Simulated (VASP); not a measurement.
Here is a VASP 6.6.1 calculation.

The input INCAR:

```
PREC = Accurate
ENCUT = 520
EDIFF = 1E-8
ISMEAR = 0
SIGMA = 0.01
LREAL = False
LASPH = True
NELM = 80
ALGO = Normal
ISIF = 2
LWAVE = False
LCHARG = False
METAGGA = R2SCAN
LMIXTAU = True
LCALCEPS = True
```

File KPOINTS:

```
Automatic mesh
0
Gamma
  8 8 8
```

POSCAR

```
BP
1.0
   -0.0352077424      2.2784742399      2.2784742399
    2.2784742399     -0.0352077424      2.2784742399
    2.2784742399      2.2784742399     -0.0352077424
B P
1 1
Direct
   -0.0005382679     -0.0005382679     -0.0005382679
    0.2505382679      0.2505382679      0.2505382679
```

Potentials or basis: VASP PAW PBE potentials, release 64 (B, P).

The run is started by

```sh
$ cat potpaw_PBE.64/B/POTCAR potpaw_PBE.64/P/POTCAR > POTCAR
$ mpirun -np 1 vasp_std > vasp.out
```

What does it give for the electronic dielectric tensor (diagonal)?

8.67.

Predict the Born charges (mean of the diagonal).

B -0.32; P +0.32 e.

Estimate the band gap on the k mesh.

1.40 eV (least direct gap 3.35 eV).

Dipole moments of the cell (e·Å, modulo the quantum; the electronic one includes what the last applied field induces): ionic 5.657, 5.657, 5.657; electronic 0.000, 0.000, 0.010

Caveat: the cell differs from its parent crystal (epitaxial 111 strain +2.0%). A k mesh can miss the band edges.

The VASP run behind this (2 atoms in its input) needed 20 min (wall time) on one MPI rank of virtual AMD Turin. The host was shared, so the time is rough.

Refining the calculation:

The output of the VASP run above holds a warning:

```
One or more components of EFIELD_PEAD are too large for comfort. In
all probability, you are too near to the onset of Zener tunneling.
Possible SOLUTIONS:
) Choose a smaller electric field.
) Use a less dense grid of k-points.
```

The finite field is too strong for this gap and k mesh. Near the onset of Zener tunnelling the polarised state is no longer stable, and the response needn't be linear. A weaker field also needs a tight EDIFF, as the signal shrinks with it.

So the calculation was run again with this line in the INCAR, all else as before:

```
EFIELD_PEAD = 0.002 0.002 0.002
```

The warning no longer appears.

|  | first run | second run |
| --- | --- | --- |
| electronic dielectric constant, mean of the diagonal | 8.67 | 8.66 |

Here the values hardly move, which could only be known by checking.

Both runs used VASP 6.6.1, the later one in a build with local bug fixes. The second took 7.2 min on one core of an Intel Xeon 6975P-C, on a shared host.
